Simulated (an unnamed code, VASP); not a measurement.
# Cross-check of LiPS3 between VASP and the unnamed code, part 2 of 2

Aim: how closely do two programs agree when they are given the same cell, functional and k mesh? The cell is taken from a series of runs on this material, whose earlier steps may have relaxed, scaled, displaced or heated it; both programs get it as it stands.

VASP 6.6.1 and the unnamed code.

So far: The starting structure; VASP: G0W0 gap, HSE06 form with 15 % exact exchange, screening 0.2078 1/A with an exact-exchange share of 0.15.

## (3) the unnamed code: G0W0 gap, HSE06 form with 15 % exact exchange, screening 0.2078 1/A with an exact-exchange share of 0.15

Level of this step: the unnamed code beside VASP: G0W0 on Kohn-Sham DFT, plane waves, HSE06 form with 15 % exact exchange, screening 0.2078 1/A (unnamed code).

The unnamed code runs on its PAW soft_1 files.

The same cell, functional and mesh now go to the unnamed code, which takes its cutoff from its data sets.

input.yaml reads:

```yaml
crystal:
  lattice:
    - [5.5578, -3.5035, 0.0]
    - [5.5578, 3.5035, 0.0]
    - [-3.7957895619, 0.0, 5.3074392707]
  atoms:
    - { symbol: Li, position: [0.7591184309, 0.2408815691, 0.0] }
    - { symbol: Li, position: [0.2408815691, 0.7591184309, 0.0] }
    - { symbol: P, position: [0.1535229576, 0.1535229576, 0.5780140654] }
    - { symbol: P, position: [0.8464770424, 0.8464770424, 0.4219859346] }
    - { symbol: S, position: [0.2240344925, 0.7759655075, 0.5] }
    - { symbol: S, position: [0.7759655075, 0.2240344925, 0.5] }
    - { symbol: S, position: [0.197106774, 0.197106774, 0.3187113102] }
    - { symbol: S, position: [0.802893226, 0.802893226, 0.6812886898] }
    - { symbol: S, position: [0.3227742362, 0.3227742362, 0.940813349] }
    - { symbol: S, position: [0.6772257638, 0.6772257638, 0.059186651] }
kpoints:
  mp_grid: { grid: [2, 2, 2] }
hamiltonian:
  xc:
    exchange: pbe
    correlation: pbe
    exx: { coeff: 0.15, omega: 0.2078 }
  pseudopotentials: { kind: paw, paw: { folder: soft_1 } }
scf:
  occupations: { method: fixed }
gw:
  n_empty_bands: 862
  ecut_chi: 150.0
  qp_bands: [v3, c3]
  qp_kpoints: band_edges
  screening: { model: contour_deformation }
```

On the command line:

```bash
$ dft run input.yaml --threads 2 --pin off --max-ram 92160MiB --backend cuda --events-out ev --progress --plain --runs-dir out --devices 1 --max-vram 13GiB
```

Numbers of over 12 decimals in the logs are rounded to 6 here.

Output:

```text
GPUs: using 1 of 1 available (devices: 1).
Engine: dft, x86_64-unknown-linux-gnu
Pseudopotentials: kind: paw
Pseudopotential: Li, paw, valence charge 3, recommended cutoff 420 eV (normal), soft_1/Li.paw
Pseudopotential: P, paw, valence charge 5, recommended cutoff 420 eV (normal), soft_1/P.paw
Pseudopotential: S, paw, valence charge 6, recommended cutoff 420 eV (normal), soft_1/S.paw
Functional definition: unnamed
  parameter a_1 = 0.15
  parameter omega_1 = 0.2078/angstrom
  exchange = pbe_x + (-a_1)*pbe_x_sr(omega_1) + a_1*exact_x_sr(omega_1)
  correlation = pbe_c
davidson cushion auto → on  (no smearing: the cushion is to keep the highest requested band from converging to the state above it; pin scf.eigensolver.cushion to override)
device memory: the entry about to start is reckoned to put 1.9 GiB on a device that reports 52.9 GiB free (of which the cap on the GPU budget leaves the run 13.0 GiB)
GPU FFT provider: cuFFT
GPU libraries: cuBLAS 13.8.2, cuFFT 12.4.0, cuSOLVER 12.3.4
Crystal: 10 atoms, lattice volume = 206.690 Å³
Basis set: ecut = 420 eV, 3981 PW (Γ)
Bands: 36, of which v1, the nominal top of the filled ones, is band 26 counted from 1 (25 counted from 0)
Symmetry: 4 space group operations
Space group: C2/m (ITA 12), of the structure as read, at distance tolerance 5.9e-5 Å
k-points: 6 of 8
Non-local potential: Li, projectors of the file, l = 0: 3, l = 1: 2, l = 2: 1
Non-local potential: P, projectors of the file, l = 0: 2, l = 1: 2, l = 2: 1
Non-local potential: S, projectors of the file, l = 0: 2, l = 1: 2, l = 2: 1
PAW form: soft (Blöchl's): semilocal exchange-correlation on the pseudo side does not see the compensation charge
PAW frozen core: P, regenerated for the run's functional, and the local potential with it (the file was generated under x = pbe(κ = 0.804, μ = 0.219515), c = pbe(β = 0.066725))
PAW frozen core: S, regenerated for the run's functional, and the local potential with it (the file was generated under x = pbe(κ = 0.804, μ = 0.219515), c = pbe(β = 0.066725))
PAW one-centre angular grid: Li, 110 points (default); XC on 160 Gauss nodes
PAW one-centre angular grid: P, 110 points (default); XC on 64 Gauss nodes
PAW one-centre angular grid: S, 110 points (default); XC on 64 Gauss nodes
Initial density: superposition of atomic densities (chi_scale 0.1, normalization cell, long waves kept (reshape's long-wave potential 0.03 eV rms))
Initial wavefunctions: pseudopotential atomic-orbital guess
GPU buffer pool allocated for 91125 grid points (all kernels)
GPU transforms: local potential and band sums: pruned to the plane-wave sphere, on 45×45×45
Functional: x = pbe(κ = 0.804, μ = 0.219515), c = pbe(β = 0.066725), warm-up for x = pbe(κ = 0.804, μ = 0.219515) + 0.15 (exact − pbe) at short range (hse, ω = 0.2078 Å⁻¹), c = pbe(β = 0.066725)
SCF iter   1: F=—  HF=-7340.490909 eV  |F-HF|=—  |Δ(HF+E_count)|=         —  Δρ=4.45e-2  dr2=6.16e0  ethr=1.00e-1  ⟨swp⟩=5.8  Hψ=771  notcnv=0
preconditioner: auto → none  [insulator: Δε(μ)=2.623 eV  Ē_g=10.374 eV  n_scr=34 (ndim 8)  ℏωp=17.9 eV  f_vac=0.000]
SCF iter   2: F=—  HF=-7339.090374 eV  |F-HF|=—  |Δ(HF+E_count)|=    1.40e0  Δρ=2.24e-2  dr2=1.62e0  ethr=1.18e-2  ⟨swp⟩=4.5  Hψ=636  notcnv=0  defer=1
SCF iter   3: F=—  HF=-7338.811141 eV  |F-HF|=—  |Δ(HF+E_count)|=   2.79e-1  Δρ=1.18e-2  dr2=3.58e-1  ethr=3.12e-3  ⟨swp⟩=3.7  Hψ=590  notcnv=0
SCF iter   4: F=—  HF=-7338.759204 eV  |F-HF|=—  |Δ(HF+E_count)|=   5.19e-2  Δρ=5.38e-3  dr2=5.62e-2  ethr=6.89e-4  ⟨swp⟩=3.0  Hψ=539  notcnv=0
iter 5 solved again at ethr=8.31e-6 eV; its pass at ethr=1.08e-4 eV (dr2=4.32e-3 eV) is discarded
SCF iter   5: F=—  HF=-7338.752674 eV  |F-HF|=—  |Δ(HF+E_count)|=   6.53e-3  Δρ=1.57e-3  dr2=4.22e-3  ethr=8.31e-6  ⟨swp⟩=3.2  Hψ=1065  notcnv=0  defer=1
SCF iter   6: F=-7338.752888 eV  HF=-7338.752778 eV  |F-HF|=1.10e-4  |Δ(HF+E_count)|=   1.04e-4  Δρ=3.75e-4  dr2=2.02e-4  ethr=8.12e-6  ⟨swp⟩=3.8  Hψ=538  notcnv=0  defer=1
SCF 1 stopped early in 6 iterations: F = -7338.752888 eV  dr2 = 2.02e-4
  greatest PAW one-centre occupation: 1.000 electrons in one spin orbital (limit 2), on the Li atom at site 1 (counted from 0), in its partial waves of l = 0
device memory: the entry about to start is reckoned to put 2.4 GiB on a device that reports 52.9 GiB free (of which the cap on the GPU budget leaves the run 13.0 GiB)
GPU FFT provider: cuFFT
GPU libraries: cuBLAS 13.8.2, cuFFT 12.4.0, cuSOLVER 12.3.4
Initial density: handed on by an earlier stage of this run
Initial wavefunctions: those handed on with the density
GPU buffer pool allocated for 91125 grid points (all kernels)
GPU transforms: local potential and band sums: pruned to the plane-wave sphere, on 45×45×45
Functional: x = pbe(κ = 0.804, μ = 0.219515) + 0.15 (exact − pbe) at short range (hse, ω = 0.2078 Å⁻¹), c = pbe(β = 0.066725)
[...]
SCF 2 stopped early in 6 iterations: F = -7341.365395 eV  dr2 = 2.59e-6
  greatest PAW one-centre occupation: 0.999 electrons in one spin orbital (limit 2), on the Li atom at site 1 (counted from 0), in its partial waves of l = 0
hybrid outer 1: dexx = +4.595e-3 eV, tail = 6.76e-6 eV
GPU FFT provider: cuFFT
GPU libraries: cuBLAS 13.8.2, cuFFT 12.4.0, cuSOLVER 12.3.4
GPU buffer pool allocated for 91125 grid points (all kernels)
[...]
Exchange-term sweep: 0 of 6 (spin, k) points
Exchange-term sweep: 1 of 6 (spin, k) points
Exchange-term sweep: 2 of 6 (spin, k) points
Exchange-term sweep: 3 of 6 (spin, k) points
Exchange-term sweep: 4 of 6 (spin, k) points
Exchange-term sweep: 5 of 6 (spin, k) points
Exchange-term sweep: 6 of 6 (spin, k) points
G₀W₀ screening: q 1/6
[... further progress lines ...]
device memory: the entry about to start is reckoned to put 0.8 GiB on a device that reports 50.6 GiB free (of which the cap on the GPU budget leaves the run 13.0 GiB)
NSCF: frozen V_eff on 1 k-points
device memory: the entry about to start is reckoned to put 0.8 GiB on a device that reports 50.6 GiB free (of which the cap on the GPU budget leaves the run 13.0 GiB)
NSCF: frozen V_eff on 1 k-points
device memory: the entry about to start is reckoned to put 0.8 GiB on a device that reports 50.8 GiB free (of which the cap on the GPU budget leaves the run 13.0 GiB)
NSCF: frozen V_eff on 1 k-points
hybrid SCF converged: 2 outer / 8 inner (+6 warm-up), last move |dexx| = 3.75e-8 eV, tail = 2.47e-8 eV
Stability not checked: this state was not tested for a lower state beside it, because the functional holds exact exchange (a hybrid, or Hartree-Fock), whose exchange loop this test does not read (fock_operator; see scf.lower_state_search)
Free energy (F): -7341.365358 eV
Frozen-core exchange: fock
Harris-Foulkes:  -7341.365358 eV  (|F-HF|=2.07e-9)
Internal energy: -7341.365358 eV  (E = F + TS)
E sigma→0 (E₀):  -7341.365358 eV
Fermi energy:    3.419552 eV
--- Per-component energies (eV) ---
  E_band       = -302.017914
  E_kinetic    = 809.282937
  E_local      = -1400.978205  (includes V_loc(G=0)·N_el)
  E_nonlocal   = 228.270211
  E_hartree    = 426.706889
  E_xc         = -617.488281
  E_vxc        = -568.375183  (∫ρ·V_xc dr)
  E_exx        = -64.231897  (= α·E_x^exact, valence–valence)
  E_paw        = -4833.694474  (= ΣΔE_a)
  E_vpaw       = -95.168885  (= ΣTr[D̂ρ^β])
  E_aug_tail   = 0.000511  (compensation charges beyond the density's cutoff)
  E_ewald      = -1888.804300
  E_core_change = -0.428749  (= ΣΔE_core)
  E_smearing   = -0.000000  (= −TS)
  E_closure    = -0.000000  (closes the sum)
  Σ components = -7341.365358   (vs F -7341.365358, Δ=-9.09e-13)
--- Band table (eV; the first three rows and the last of 6) ---
  k-point 0: bands = [... 22 lower, 2.6210, 2.9090, 3.0214, 3.4196, 6.1567, 6.6977, 7.0976, 7.9198, ... 2 higher]
  k-point 1: bands = [... 22 lower, 2.6666, 2.6720, 2.7035, 2.7196, 5.7710, 6.6718, 6.8090, 8.0414, ... 2 higher]
  k-point 2: bands = [... 22 lower, 2.3577, 2.6588, 2.8067, 2.9178, 5.9978, 6.9351, 7.2439, 7.8822, ... 2 higher]
  k-point 5: bands = [... 22 lower, 2.6838, 2.6842, 2.7451, 2.8837, 6.5176, 6.8150, 7.5563, 7.8816, ... 2 higher]
  guard bands above this table: 4 of the run's 36 bands. The solve was not asked for them (output.publish_guard_bands: true or output.eigenvalues: true publishes all)
--- G₀W₀: contour deformation, 6 samples at zero and on the imaginary axis and 1 off it, 8 q-points, 862 empty bands' worth ---
  eigenvalues of the whole cell's RPA ε∞ on this k-mesh (on a slab, of 1 + 4πα/V) = 3.9697, 4.2944, 5.2638; static W/v taken at q = 0 is 0.222983
  gw.qp_kpoints: band_edges: 6 of 6 stored k-points solved, in 1 pass; an edge of the gap read off the rows below is read off those points alone
    ik  band        ε_KS         Σx   Σc(E_QP)       V_xc       Z   E_QP_lin       E_QP  E_QP is
     0    24      2.9090   -18.1631     1.8031   -15.6717  0.7662     2.2134     2.2207  root
     0    25      3.0214   -17.9144     1.8366   -15.3737  0.7661     2.3095     2.3174  root
     0    26      3.4196   -18.4813     1.9587   -15.8081  0.7665     2.6973     2.7050  root
     0    27      6.1567    -9.8497    -4.0224   -14.2911  0.7748     6.5783     6.5757  root
     0    28      6.6977    -8.8974    -3.9395   -13.2151  0.7848     7.0778     7.0760  root
     0    29      7.0976   -10.0473    -4.3277   -14.8415  0.7815     7.5672     7.5641  root
     1    24      2.6720   -17.8056     2.1171   -14.9419  0.7604     1.9153     1.9256  root
     1    25      2.7035   -17.9631     2.1002   -15.1376  0.7620     1.9689     1.9783  root
     1    26      2.7196   -17.9317     1.9293   -15.2970  0.7638     2.0059     2.0141  root
     1    27      5.7710    -9.2794    -4.0397   -13.7462  0.7796     6.2005     6.1980  root
     1    28      6.6718    -7.5184    -3.9674   -11.8427  0.7953     7.0303     7.0287  root
     1    29      6.8090    -8.6307    -4.0042   -13.0170  0.7835     7.1931     7.1911  root
     2    24      2.6588   -17.8695     2.1375   -14.9925  0.7610     1.9095     1.9194  root
     2    25      2.8067   -17.8885     2.0360   -15.1111  0.7631     2.0557     2.0653  root
     2    26      2.9178   -18.1018     1.9960   -15.3872  0.7640     2.1907     2.1992  root
     2    27      5.9978    -9.0468    -4.0708   -13.5407  0.7809     6.4234     6.4209  root
     2    28      6.9351    -8.5302    -3.9759   -12.8802  0.7834     7.3112     7.3093  root
     2    29      7.2439    -9.3427    -4.2804   -14.0966  0.7803     7.7206     7.7172  root
     3    24      2.6571   -17.8631     2.1325   -14.9914  0.7608     1.9080     1.9179  root
     3    25      2.7802   -18.0678     2.0284   -15.3109  0.7632     2.0427     2.0518  root
     3    26      3.0710   -18.2787     2.0318   -15.5226  0.7650     2.3382     2.3467  root
     3    27      6.1477    -9.2397    -4.0971   -13.7677  0.7776     6.5813     6.5786  root
     3    28      7.1192    -9.0883    -4.0591   -13.5460  0.7797     7.5201     7.5178  root
     3    29      7.1714    -8.5204    -4.1241   -13.0631  0.7855     7.5925     7.5900  root
[...]
4    28      7.1895    -8.4973    -4.0574   -12.9244  0.7826     7.5611     7.5591  root
     4    29      7.3569    -8.8963    -4.3573   -13.7401  0.7804     7.8470     7.8434  root
     5    24      2.6842   -17.5865     2.0401   -14.8005  0.7622     1.9282     1.9383  root
     5    25      2.7451   -17.8951     2.0267   -15.1423  0.7622     2.0099     2.0190  root
     5    26      2.8837   -18.2392     2.0531   -15.4676  0.7638     2.1567     2.1651  root
     5    27      6.5176    -9.6495    -4.1283   -14.2192  0.7734     6.9620     6.9590  root
     5    28      6.8150    -8.5364    -4.0054   -12.9379  0.7898     7.2131     7.2110  root
     5    29      7.5563    -9.0465    -4.1798   -13.6366  0.7763     7.9694     7.9666  root
```

Run time: 75 s. Hardware: 1 × NVIDIA H100 80GB HBM3 (shared by up to 6 runs) with 2 threads of AMD EPYC 7R13 (Zen 3), shared host; peak memory 2.1 GiB.

## (4) Comparison

Known differences besides the potentials themselves: exact exchange at q = 0 is treated differently, which shows on coarse meshes; VASP keeps PBE cores, the unnamed code makes them for the functional; fixed occupations in the unnamed code, narrow Gaussian smearing in VASP; the cutoff is 420 eV in the unnamed code and 460 eV in VASP; the unnamed code integrates over frequency by contour deformation, VASP on a grid of NOMEGA points; the unnamed code's G0W0 levels solve the quasiparticle equation, VASP's are linearised. Total energies have different zeros and are not compared.

Both answers:

```tsv
quantity	unnamed code	VASP	difference
G0W0 gap on the mesh (eV)	3.49	3.52	-0.02
Kohn-Sham gap under it (eV)	2.35	2.35	0.00
```

## (5) Summary of results

```
difference in G0W0 gap on the mesh (G0W0 gap, HSE06 form with 15 % exact exchange, screening 0.2078 1/A with an exact-exchange share of 0.15) : -0.024 eV
```

What this shows: The difference in G0W0 gap on the mesh is -0.024 eV (G0W0 gap, HSE06 form with 15 % exact exchange, screening 0.2078 1/A with an exact-exchange share of 0.15). How closely two codes agree says nothing of how well the functional describes the real material.

## Going back to the frequency grid

The main run discussed here is shown in an earlier part, not in this one.

One setting of VASP's G0W0 run needs a second look, although the log doesn't warn of it: the frequency grid. NOMEGA = 64 has to cover frequencies up to 209 eV, and near 10 eV its points are 0.89 eV apart. Unless CSHIFT is set, fewer frequencies also mean a wider broadening of the response, and a wide broadening shifts the quasiparticle levels.

The rerun takes more frequencies, sets the end of the grid's dense part (OMEGAMAX), and fixes CSHIFT so that grid and broadening can be tested one at a time. After a fresh ground state and empty bands, the GW step runs with these changes:

```diff
-NOMEGA = 64
+NOMEGA = 384
+MAXMEM = 1400
+OMEGAMAX = 30
+CSHIFT = 0.2
```

MAXMEM only caps each rank's memory. Started by `mpirun -np 24 vasp_std`, it gives these band edges in OUTCAR:

```text
 k-point   1 :       0.0000    0.0000    0.0000
  band No.  KS-energies  QP-energies   sigma(KS)   V_xc(KS)     V^pw_x(r,r')   Z            occupation Imag(sigma)
    ...
     26       2.2845       1.5902     -14.5943     -13.6849     -16.3576       0.7635       2.0000       0.0191
    ...
 k-point   4 :       0.0000    0.0000    0.5000
  band No.  KS-energies  QP-energies   sigma(KS)   V_xc(KS)     V^pw_x(r,r')   Z            occupation Imag(sigma)
    ...
     27       4.6353       5.0648     -11.0463     -11.6004      -7.1416       0.7751       0.0000      -0.0494
```

The series that tests it:

| run | NOMEGA | OMEGAMAX (eV) | CSHIFT (eV) | spacing near 10 eV (eV) | gap (eV) |
| --- | --- | --- | --- | --- | --- |
| first run | 64 | default | default | 0.89 | 3.517 |
| the same again | 64 | default | default | 0.89 | 3.517 |
| test | 192 | 30 | 0.4 | 0.30 | 3.486 |
| test | 192 | 30 | 0.2 | 0.30 | 3.477 |
| rerun | 384 | 30 | 0.2 | 0.15 | 3.475 |

Doubling the grid from 192 to 384 points moves the gap by 2 meV. Halving the broadening from 0.4 to 0.2 eV moves it by 9 meV. That leaves about 0.02 eV of doubt from the frequency integration. The first run was on 1 × NVIDIA H100 80GB HBM3 (shared with other runs) with 1 MPI rank × 4 threads of AMD EPYC 7R13 (Zen 3), shared host. The new runs used another build of VASP 6.6.1, on 24 MPI ranks of AMD EPYC (Zen 3) in a virtual machine, shared host.

The quasiparticle gap on this mesh is 3.47 eV, not 3.52 eV: the first grid put it 0.04 eV (1 %) too high. The GW correction to the starting gap is +1.12 eV in place of +1.17 eV. Any other number that rests on VASP's first quasiparticle levels is still that of the coarse grid. Convergence in the bands, the response cutoff and the k mesh is a separate matter, which this test doesn't settle.

Beside the unnamed code, whose run is unchanged:

| quantity (eV) | unnamed code | VASP, first | VASP, rerun | difference, first | difference, rerun |
| --- | --- | --- | --- | --- | --- |
| G0W0 gap | 3.49 | 3.52 | 3.47 | -0.02 | +0.02 |

The two programs' G0W0 gaps were 0.02 eV apart, and now are 0.02 eV apart. The difference has changed sign.

[Lines on the potential files, build, host, timing and source positions are cut from VASP's logs without a mark.]

[Logs are printed without paths, hosts, clocks, repeated set-up lines and the standing remarks that a program may print on its own settings, such as how far it seeks lower states.]

[Hosts, paths, dates, database ids (printed as entryN), source tags and the programs' standing remarks are cut or masked in the printed files.]
